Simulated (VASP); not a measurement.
# Mn in VASP: single point with r2SCAN

Aim: the single point of Mn with r2SCAN.

Program: VASP 6.6.1. These are calculated values, not measurements. Logs are shortened: lines on timing, memory, paths and dates and some standing lists are left out, and cuts for length are marked.

### 1 The cell of the first run

The cell holds a slab with vacuum, 5 atoms: a = 2.795 Å, b = 2.795 Å, c = 25.130 Å, α = 90.00°, β = 90.00°, γ = 120.00°.

### 2 Single point, r2SCAN, collinear spin, ferromagnetic start

Input file POSCAR:

```
Mn
1.0
    2.7954377956      0.0000000000      0.0000000000
   -1.3977188978      2.4209201457      0.0000000000
    0.0000000000      0.0000000000     25.1299000000
Mn
5
Direct
    0.8333333333      0.1666666667      0.3200853363
    0.1666666667      0.8333333333      0.4071776804
    0.5000000000      0.5000000000      0.5000000008
    0.8333333333      0.1666666667      0.5928223191
    0.1666666667      0.8333333333      0.6799146634
```

Input file INCAR.step1:

```
SYSTEM = Mn
ALGO = Normal
DIPOL = 0.5 0.5 0.500
EDIFF = 1E-4
ENCUT = 520
GGA = PE
IDIPOL = 3
ISMEAR = -1
ISPIN = 2
KPAR = 4
LASPH = .True.
LCHARG = .False.
LDIPOL = .True.
LMAXMIX = 4
LREAL = .False.
LWAVE = .True.
MAGMOM = 3 3 3 3 3
NBANDS = 44
NELM = 150
PREC = Accurate
SIGMA = 0.05
```

Input file INCAR.step2:

```
SYSTEM = Mn
ALGO = Normal
DIPOL = 0.5 0.5 0.500
EDIFF = 1E-7
ENCUT = 520
IDIPOL = 3
ISIF = 2
ISMEAR = -1
ISPIN = 2
ISTART = 1
KPAR = 4
LASPH = .True.
LCHARG = .False.
LDIPOL = .True.
LMAXMIX = 4
LMIXTAU = .True.
LORBIT = 11
LREAL = .False.
LWAVE = .False.
MAGMOM = 3 3 3 3 3
METAGGA = R2SCAN
NBANDS = 44
NELM = 150
PREC = Accurate
SIGMA = 0.05
```

Input file KPOINTS:

```
k-points
0
Gamma
  17 17 1
  0 0 0
```

Potentials or basis: VASP PAW PBE potentials, release 64 (Mn_pv).

Command:

```bash
$ cat potpaw_PBE.64/Mn_pv/POTCAR > POTCAR
$ cp INCAR.step1 INCAR
$ mpirun -np 4 vasp_std > vasp.out
$ cp INCAR.step2 INCAR
$ mpirun -np 4 vasp_std > vasp.out
```

OUTCAR:

```text
SYSTEM = Mn
   EDIFF = 1E-7
   ENCUT = 520
   ISIF = 2
   ISMEAR = -1
   ISPIN = 2
   ISTART = 1
   LASPH = .True.
   LORBIT = 11
   LREAL = .False.
   METAGGA = R2SCAN
   NELM = 150
   PREC = Accurate

 ion  position               nearest neighbor table
   1  0.833  0.167  0.320-   2 2.72   2 2.72   2 2.72
   2  0.167  0.833  0.407-   1 2.72   1 2.72   1 2.72   3 2.84   3 2.84   3 2.84
   3  0.500  0.500  0.500-   4 2.84   4 2.84   4 2.84   2 2.84   2 2.84   2 2.84
   4  0.833  0.167  0.593-   5 2.72   5 2.72   5 2.72   3 2.84   3 2.84   3 2.84
   5  0.167  0.833  0.680-   4 2.72   4 2.72   4 2.72

  LATTYP: Found a hexagonal cell.
 ALAT       =     2.7954377956
 C/A-ratio  =     8.9896115877

  Lattice vectors:

 A1 = (   2.7954377956,   0.0000000000,   0.0000000000)
 A2 = (  -1.3977188978,   2.4209201457,   0.0000000000)
 A3 = (   0.0000000000,   0.0000000000,  25.1299000000)

Analysis of symmetry for initial positions (statically):
=====================================================================
 Subroutine PRICEL returns:
 Original cell was already a primitive cell.

 Routine SETGRP: Setting up the symmetry group for a
 hexagonal supercell.

 Subroutine GETGRP returns: Found 12 space group operations
 (whereof  4 operations were pure point group operations)
 out of a pool of 24 trial point group operations.

The static configuration has the point symmetry C_2h.
 The point group associated with its full space group is D_3d.

Analysis of symmetry for dynamics (positions and initial velocities):
=====================================================================
 Subroutine PRICEL returns:
 Original cell was already a primitive cell.

 Routine SETGRP: Setting up the symmetry group for a
 hexagonal supercell.

 Subroutine GETGRP returns: Found 12 space group operations
 (whereof  4 operations were pure point group operations)
 out of a pool of 24 trial point group operations.

The dynamic configuration has the point symmetry C_2h.
 The point group associated with its full space group is D_3d.

Analysis of structural, dynamic, and magnetic symmetry:
=====================================================================
 Subroutine PRICEL returns:
 Original cell was already a primitive cell.

 Routine SETGRP: Setting up the symmetry group for a
 hexagonal supercell.

 Subroutine GETGRP returns: Found 12 space group operations
 (whereof  4 operations were pure point group operations)
 out of a pool of 24 trial point group operations.

The overall configuration has the point symmetry C_2h.
 The point group associated with its full space group is D_3d.

 Subroutine INISYM returns: Found 12 space group operations
 (whereof  4 operations are pure point group operations),
 and found     1 'primitive' translations

----------------------------------------------------------------------------------------

                                     Primitive cell

  volume of cell :     170.0674

  direct lattice vectors                    reciprocal lattice vectors
     2.795437796  0.000000000  0.000000000     0.357725721  0.206533041  0.000000000
    -1.397718898  2.420920146  0.000000000     0.000000000  0.413066082  0.000000000
     0.000000000  0.000000000 25.129900000     0.000000000  0.000000000  0.039793234

  length of vectors
     2.795437796  2.795437796 25.129900000     0.413066082  0.413066082  0.039793234

  position of ions in fractional coordinates (direct lattice)
     0.833333333  0.166666667  0.320085336
     0.166666667  0.833333333  0.407177680
     0.500000000  0.500000000  0.500000001
     0.833333333  0.166666667  0.592822319
     0.166666667  0.833333333  0.679914663

  ion indices of the primitive-cell ions
   primitive index   ion index
                 1           1
                 2           2
                 3           3
                 4           4
                 5           5

----------------------------------------------------------------------------------------

 KPOINTS: k-points

Automatic generation of k-mesh.
 Grid dimensions read from file:
 generate k-points for:   17   17    1

 Generating k-lattice:

  Cartesian coordinates                     Fractional coordinates (reciprocal lattice)
     0.021042689  0.012149002  0.000000000     0.058823529 -0.000000000  0.000000000
     0.000000000  0.024298005  0.000000000     0.000000000  0.058823529  0.000000000
     0.000000000  0.000000000  0.039793234     0.000000000  0.000000000  1.000000000

  Length of vectors
     0.024298005  0.024298005  0.039793234

  Shift w.r.t. Gamma in fractional coordinates (k-lattice)
     0.000000000  0.000000000  0.000000000

 Subroutine IBZKPT returns following result:
 ===========================================

 Found     33 irreducible k-points:

 Following reciprocal coordinates:
            Coordinates               Weight
  0.000000  0.000000  0.000000      1.000000
  0.058824  0.000000  0.000000      6.000000
  0.117647  0.000000  0.000000      6.000000
  0.176471 -0.000000  0.000000      6.000000
  0.235294  0.000000  0.000000      6.000000
  0.294118  0.000000  0.000000      6.000000
[... 16 lines left out ...]
  0.411765  0.117647  0.000000     12.000000
  0.176471  0.176471  0.000000      6.000000
 [... further k-points ...]
   k-points           NKPTS =     33   k-points in BZ     NKDIM =     33   number of bands    NBANDS=     44
   number of dos      NEDOS =    301   number of ions     NIONS =      5
   total plane-waves  NPLWV = 110592
   dimension x,y,z NGX =    24 NGY =   24 NGZ =  192
   dimension x,y,z NGXF=    48 NGYF=   48 NGZF=  384
   ions per type =               5
   NGX,Y,Z   is equivalent  to a cutoff of  14.27, 14.27, 12.70 a.u.
   NGXF,Y,Z  is equivalent  to a cutoff of  28.55, 28.55, 25.40 a.u.
 SYSTEM =  Mn
   PREC   = accura    normal or accurate (medium, high low for compatibility)
   ISTART =      1    job   : 0-new  1-cont  2-samecut
   ICHARG =      0    charge: 1-file 2-atom 10-const
   ISPIN  =      2    spin polarized calculation?
   LNONCOLLINEAR =      F non collinear calculations
   LSORBIT =      F    spin-orbit coupling
   LASPH  =      T    aspherical Exc in radial PAW
   ENCUT  =  520.0 eV  38.22 Ry    6.18 a.u.   5.20  5.20 46.72*2*pi/ulx,y,z
   NELM   =    150;   NELMIN=  2; NELMDL=  0     # of ELM steps
   EDIFF  = 0.1E-06   stopping-criterion for ELM
   LREAL  =      F    real-space projection
   EDIFFG = 0.1E-05   stopping-criterion for IOM
   NSW    =      0    number of steps for IOM
   IBRION =     -1    ionic relax: 0-MD 1-quasi-New 2-CG
   NFREE  =      0    steps in history (QN), initial steepest desc. (CG)
   ISIF   =      2    stress and relaxation
   ISYM   =      2    0-nonsym 1-usesym 2-fastsym
   POTIM  = 0.5000    time-step for ionic-motion
   TEBEG  =    0.0;   TEEND  =   0.0 temperature during run
   PSTRESS=    0.0 pullay stress
   NELECT =      65.0000    total number of electrons
   NUPDOWN=      -1.0000    fix difference up-down
   EMIN   =  10.00;   EMAX   =-10.00  energy-range for DOS
   EFERMI =   0.00;   METHOD = LEGACY
   ISMEAR =    -1;   SIGMA  =   0.05  broadening in eV -4-tet -1-fermi 0-gaus
   EFERMI_NEDOS =   21; number of points for ismear=-14 and -15
   IALGO  =     38    algorithm
   IMIX   =      4    mixing-type and parameters
     AMIX     =   0.40;   BMIX     =  1.00
     AMIX_MAG =   1.60;   BMIX_MAG =  1.00
  volume/ion in A,a.u.               =      34.01       229.53
  Fermi-wavevector in a.u.,A,eV,Ry     =   1.188062  2.245111 19.204490  1.411490
  Thomas-Fermi vector in A             =   2.324199
   LORBIT       =     11    0 simple, 1 ext, 2 COOP (PROOUT), +10 PAW based schemes
   METAGGA = R2SCAN    functional components
   LHFCALC =     F    Hartree Fock is set to
   AEXX    =    0.0000 exact exchange contribution
   IVDW    =     0    specifies the selected vdW correction
   LEPSILON=     F    determine dielectric tensor
   LRPA    =     F    only Hartree local field effects (RPA)
 spin polarized calculation
  energy-cutoff  :      520.00
  volume of cell :      170.07
 maximum number of plane-waves:      4607
 NGX is ok and might be reduce to    24

 dipolmoment           0.000000      0.000000     -0.000000 electrons x Angstroem

 number of electron      64.9999986 magnetization      19.7206582

 dipolmoment           0.000000      0.000000      0.000000 electrons x Angstroem

 Free energy of the ion-electron system (eV)
  ---------------------------------------------------
  ext. energy  EPLUGINS =         0.00000000
  ---------------------------------------------------
  free energy    TOTEN  =       -71.72827866 eV

  energy without entropy =      -71.70504125  energy(sigma->0) =      -71.71665996

 E-fermi :   1.3426     XC(G=0):  -6.4621

 val. band max:        1.3315772079   @ k =   0.4118   0.0588   0.0000
 cond. band min:       1.3450649678   @ k =   0.2353   0.1176   0.0000
 fundamental gap:      0.0134877598
 Fermi energy:         1.3426077877

 spin component 1

 k-point     1 :       0.0000    0.0000    0.0000
  band No.  band energies     occupation
      1     -51.0191      1.00000
      2     -51.0189      1.00000
      3     -50.7578      1.00000
      4     -50.7578      1.00000
      5     -50.7578      1.00000
      6     -50.7578      1.00000
[... 36 lines left out ...]
     43      -0.1942      1.00000
     44       0.0277      1.00000

 k-point     2 :       0.0588    0.0000    0.0000
  band No.  band energies     occupation
      1     -51.0182      1.00000
      2     -51.0181      1.00000
      3     -50.7636      1.00000
      4     -50.7636      1.00000
      5     -50.7592      1.00000
      6     -50.7592      1.00000
[... 1026 lines left out ...]
 k-point    24 :       0.1765    0.1765    0.0000
  band No.  band energies     occupation
      1     -51.0014      1.00000
      2     -51.0014      1.00000
      3     -50.8624      1.00000
      4     -50.8624      1.00000
      5     -50.7956      1.00000
      6     -50.7956      1.00000
[... 36 lines left out ...]
     43       0.3186      1.00000
     44       1.4660      0.07808

 [... further k-points ...]

 spin component 2

 k-point     1 :       0.0000    0.0000    0.0000
  band No.  band energies     occupation
      1     -45.4869      1.00000
      2     -45.4840      1.00000
      3     -45.3201      1.00000
      4     -45.3201      1.00000
      5     -45.3200      1.00000
      6     -45.3200      1.00000
[... 36 lines left out ...]
     43       5.0181      0.00000
     44       5.0181      0.00000

 k-point     2 :       0.0588    0.0000    0.0000
  band No.  band energies     occupation
      1     -45.4853      1.00000
      2     -45.4826      1.00000
      3     -45.3284      1.00000
      4     -45.3279      1.00000
      5     -45.3218      1.00000
      6     -45.3218      1.00000
[... 1026 lines left out ...]
 k-point    24 :       0.1765    0.1765    0.0000
  band No.  band energies     occupation
      1     -45.4663      1.00000
      2     -45.4663      1.00000
      3     -45.4475      1.00000
      4     -45.4475      1.00000
      5     -45.3695      1.00000
      6     -45.3692      1.00000
[... 36 lines left out ...]
     43       5.2490      0.00000
     44       5.6128      0.00000

 [... further k-points ...]

------------------------ aborting loop because EDIFF is reached ----------------------------------------

 vacuum level on the upper side and lower side of the slab       (xc-potential included)        -0.001        -0.001

  FORCE on cell =-STRESS in cart. coord.  units (eV):
  Direction    XX          YY          ZZ          XY          YZ          ZX
  --------------------------------------------------------------------------------------
  -------------------------------------------------------------------------------------
  Total        0.5615540      0.5615540     -0.6396045      0.0000000      0.0000000      0.0000000
  in kB        5.2903087      5.2903087     -6.0256106      0.0000000      0.0000000      0.0000000
  external PRESSURE =       1.5183356 kB  Pullay stress =       0.0000000 kB

 VOLUME and BASIS-vectors are now :
 -----------------------------------------------------------------------------
  energy-cutoff  :      520.00
  volume of cell :      170.07
      direct lattice vectors                 reciprocal lattice vectors
     2.795437796  0.000000000  0.000000000     0.357725721  0.206533041  0.000000000
    -1.397718898  2.420920146  0.000000000     0.000000000  0.413066082  0.000000000
     0.000000000  0.000000000 25.129900000     0.000000000  0.000000000  0.039793234

 POSITION                                       TOTAL-FORCE (eV/Angst)
 -----------------------------------------------------------------------------------
      2.09658      0.40349      8.04371         0.000000     -0.000000      0.072847
     -0.69886      2.01743     10.23233        -0.000000      0.000000     -0.011882
      0.69886      1.21046     12.56495        -0.000000     -0.000000      0.000000
      2.09658      0.40349     14.89757        -0.000000     -0.000000      0.011882
     -0.69886      2.01743     17.08619        -0.000000     -0.000000     -0.072847
 -----------------------------------------------------------------------------------
    total drift:                               -0.000000      0.000000      0.000000

  FREE ENERGIE OF THE ION-ELECTRON SYSTEM (eV)
  ---------------------------------------------------
  free  energy   TOTEN  =       -71.7282786642 eV

  energy  without entropy=      -71.7050412487  energy(sigma->0) =      -71.71665996

 vacuum level on the upper side and lower side of the slab         4.913         4.913

 total charge

# of ion       s       p       d       tot
------------------------------------------
    1        0.372   6.199   4.933  11.505
    2        0.351   6.231   4.960  11.543
    3        0.350   6.225   4.927  11.502
    4        0.351   6.231   4.960  11.543
    5        0.372   6.199   4.933  11.505
--------------------------------------------------
tot          1.797  31.086  24.714  57.597

 magnetization (x)

# of ion       s       p       d       tot
------------------------------------------
    1        0.003   0.016   3.892   3.911
    2       -0.014  -0.018   3.719   3.687
    3       -0.013  -0.006   3.831   3.812
    4       -0.014  -0.018   3.719   3.687
    5        0.003   0.016   3.892   3.911
--------------------------------------------------
tot         -0.033  -0.010  19.053  19.009
```

It took 45 min on 4 MPI ranks of Oxide Virtual Turin-like, shared host; peak memory 0.66 GiB.

Results:

| Quantity | Value |
| --- | --- |
| Free energy | -71.7283 eV |
| Largest force | 0.073 eV/Å |
| Net moment | 19.72 μB per cell |
| Site moments | Mn +3.91, +3.69, +3.81 (equal values listed once) μB |
| Valence electrons inside the program's atomic spheres | Mn 11.51, 11.54, 11.50 (equal values listed once) |

Forces in eV/Å, atoms in the order of the input:
```
Mn   0.000  0.000  0.073
Mn   0.000  0.000 -0.012
Mn   0.000  0.000  0.000
Mn   0.000  0.000  0.012
Mn   0.000  0.000 -0.073
```

Caveat: the highest band isn't always empty, so the run may have too few bands; the PAW data sets were made with another functional, which shifts forces and pressure a little.

Refining the calculation:

There is a warning in the output of the VASP run above:

```
Your highest band is occupied at some k-points! Unless you are
performing a calculation for an insulator or semiconductor, without
unoccupied bands, you have included TOO FEW BANDS!! Please increase
the parameter NBANDS in file INCAR to ensure that the highest band
is unoccupied at all k-points. It is always recommended to include
a few unoccupied bands to accelerate the convergence of
molecular-dynamics runs (even for insulators or semiconductors),
since the presence of unoccupied bands improves wavefunction
prediction and helps to suppress 'band-crossings'.
```

With 44 bands the highest one wasn't always empty. A run without an empty band can't tell whether further states should be occupied, and if they should, its results are off.

The run was repeated with this line in the INCAR, and nothing else changed:

```
NBANDS = 62
```

The warning no longer appears.

|  | first run | second run |
| --- | --- | --- |
| energy per atom, σ → 0 (eV) | -14.3433 | -14.3561 |
| pressure (GPa) | 0.15 | 0.43 |
| size of the cell's net moment (μB) | 19.72 | 19.94 |
| largest force on an atom, counting any that are held fixed (eV/Å) | 0.073 | 0.020 |

With the change the energy per atom falls by 0.0128 eV and the net moment rises by 0.22 μB. As far as this setting goes, the second run's values are the better ones. The other settings and the input cell are as before, and weren't tested.

Both runs used VASP 6.6.1, the later one in a build with local bug fixes that don't change this comparison. The second took 66 min on one core of an Intel Xeon 6975P-C, on a shared host.
